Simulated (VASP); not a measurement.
The system is Al5As.

```
Al As
1.0
     3.33245   -3.37315    0.00000
     3.33245    3.37315    0.00000
     0.00000    0.00000    5.27744
Al As
5 1
Direct
  0.00000 0.00000 0.00000
  0.32335 0.67665 0.23850
  0.67665 0.32335 0.23850
  0.32335 0.67665 0.76150
  0.67665 0.32335 0.76150
  0.00000 0.00000 0.50000
```

| Property | Result |
| --- | --- |
| Program | VASP 6.6.1 |
| Task | relaxation of cell and atoms |
| Functional | PBE |
| Potentials or basis | VASP PAW PBE potentials, release 64 (Al, As) |
| Cutoff | 600 eV |
| k mesh | 4 × 4 × 4 |
| Occupations | gaussian, width 0.1 eV |
| Spin | no spin polarisation |

At the start: pressure 8.1 GPa; volume 19.77 Å³/atom.

**Question.** Where does the relaxation end?

**Answer.** Over 16 steps the energy falls by 339.9 meV/atom and the volume is 18.16 Å³/atom (-8.1 %); space group Cmmm (No. 65, to 0.05 Å).

Step by step:
| step | energy change (eV) | largest force (eV/Å) | pressure (GPa) | volume (Å³) |
| --- | --- | --- | --- | --- |
| 1 | 0.0000 | 0.7304 | 8.05 | 118.65 |
| 2 | -0.9955 | 0.1954 | -5.34 | 135.64 |
| 3 | -1.0239 | 0.2461 | -3.75 | 132.58 |
| 4 | -1.3161 | 0.1953 | -2.88 | 125.30 |
| 5 | -1.4668 | 0.1827 | -1.63 | 119.57 |
| 6 | -1.6527 | 0.3765 | 3.01 | 108.19 |
| 7 | -1.8946 | 0.3945 | 1.95 | 107.28 |
| 8 | -1.8404 | 0.5961 | 3.20 | 104.79 |
| 9 | -1.9171 | 0.4637 | 2.46 | 105.78 |
| 10 | -1.9503 | 0.4386 | 1.92 | 106.59 |
| 11 | -1.9897 | 0.3184 | 0.25 | 109.06 |
| 12 | -1.9982 | 0.2482 | -0.87 | 110.95 |
| 13 | -2.0145 | 0.2007 | -0.62 | 110.35 |
| 14 | -2.0344 | 0.1012 | 0.28 | 108.61 |
| 15 | -2.0347 | 0.0907 | 0.17 | 108.80 |
| 16 | -2.0391 | 0.0275 | -0.04 | 108.99 |

Final structure:
```
CELL_PARAMETERS angstrom
2.49381 -4.06339 0.00000
2.49381 4.06339 0.00000
0.00000 0.00000 5.37760
ATOMIC_POSITIONS crystal
Al 0.00000 0.00000 0.00000
Al 0.33087 0.66913 0.25068
Al 0.66913 0.33087 0.25068
Al 0.33087 0.66913 0.74932
Al 0.66913 0.33087 0.74932
As 0.00000 0.00000 0.50000
```

Time and hardware: the PBE cell relaxation behind this (6 atoms in its input) needed 3.2 min on one MPI rank of Intel Xeon 6975P-C (Granite Rapids). The command was `mpirun -np 1 vasp_std > vasp.out`. The host was shared with other jobs, which can slow a run.

Refining the calculation:

The output of the VASP run above holds a warning:

```
Your highest band is occupied at some k-points! Unless you are
performing a calculation for an insulator or semiconductor, without
unoccupied bands, you have included TOO FEW BANDS!! Please increase
the parameter NBANDS in file INCAR to ensure that the highest band
is unoccupied at all k-points. It is always recommended to include
a few unoccupied bands to accelerate the convergence of
molecular-dynamics runs (even for insulators or semiconductors),
since the presence of unoccupied bands improves wavefunction
prediction and helps to suppress 'band-crossings'.
```

With 14 bands the highest one wasn't always empty. A run without an empty band can't tell whether further states should be occupied, and if they should, its results are off.

So the calculation was run again with this line in the INCAR, all else as before:

```
NBANDS = 20
```

The warning no longer appears.

|  | first run | second run |
| --- | --- | --- |
| relaxed volume per atom (Å³) | 18.16 | 18.16 |
| relaxed length of the third cell vector (Å) | 5.378 | 5.376 |

Here the values hardly move, which could only be known by checking.

Both runs used VASP 6.6.1, the later one in a build with local bug fixes. The second took 291 s on one core of an Intel Xeon 6975P-C, on a shared host.
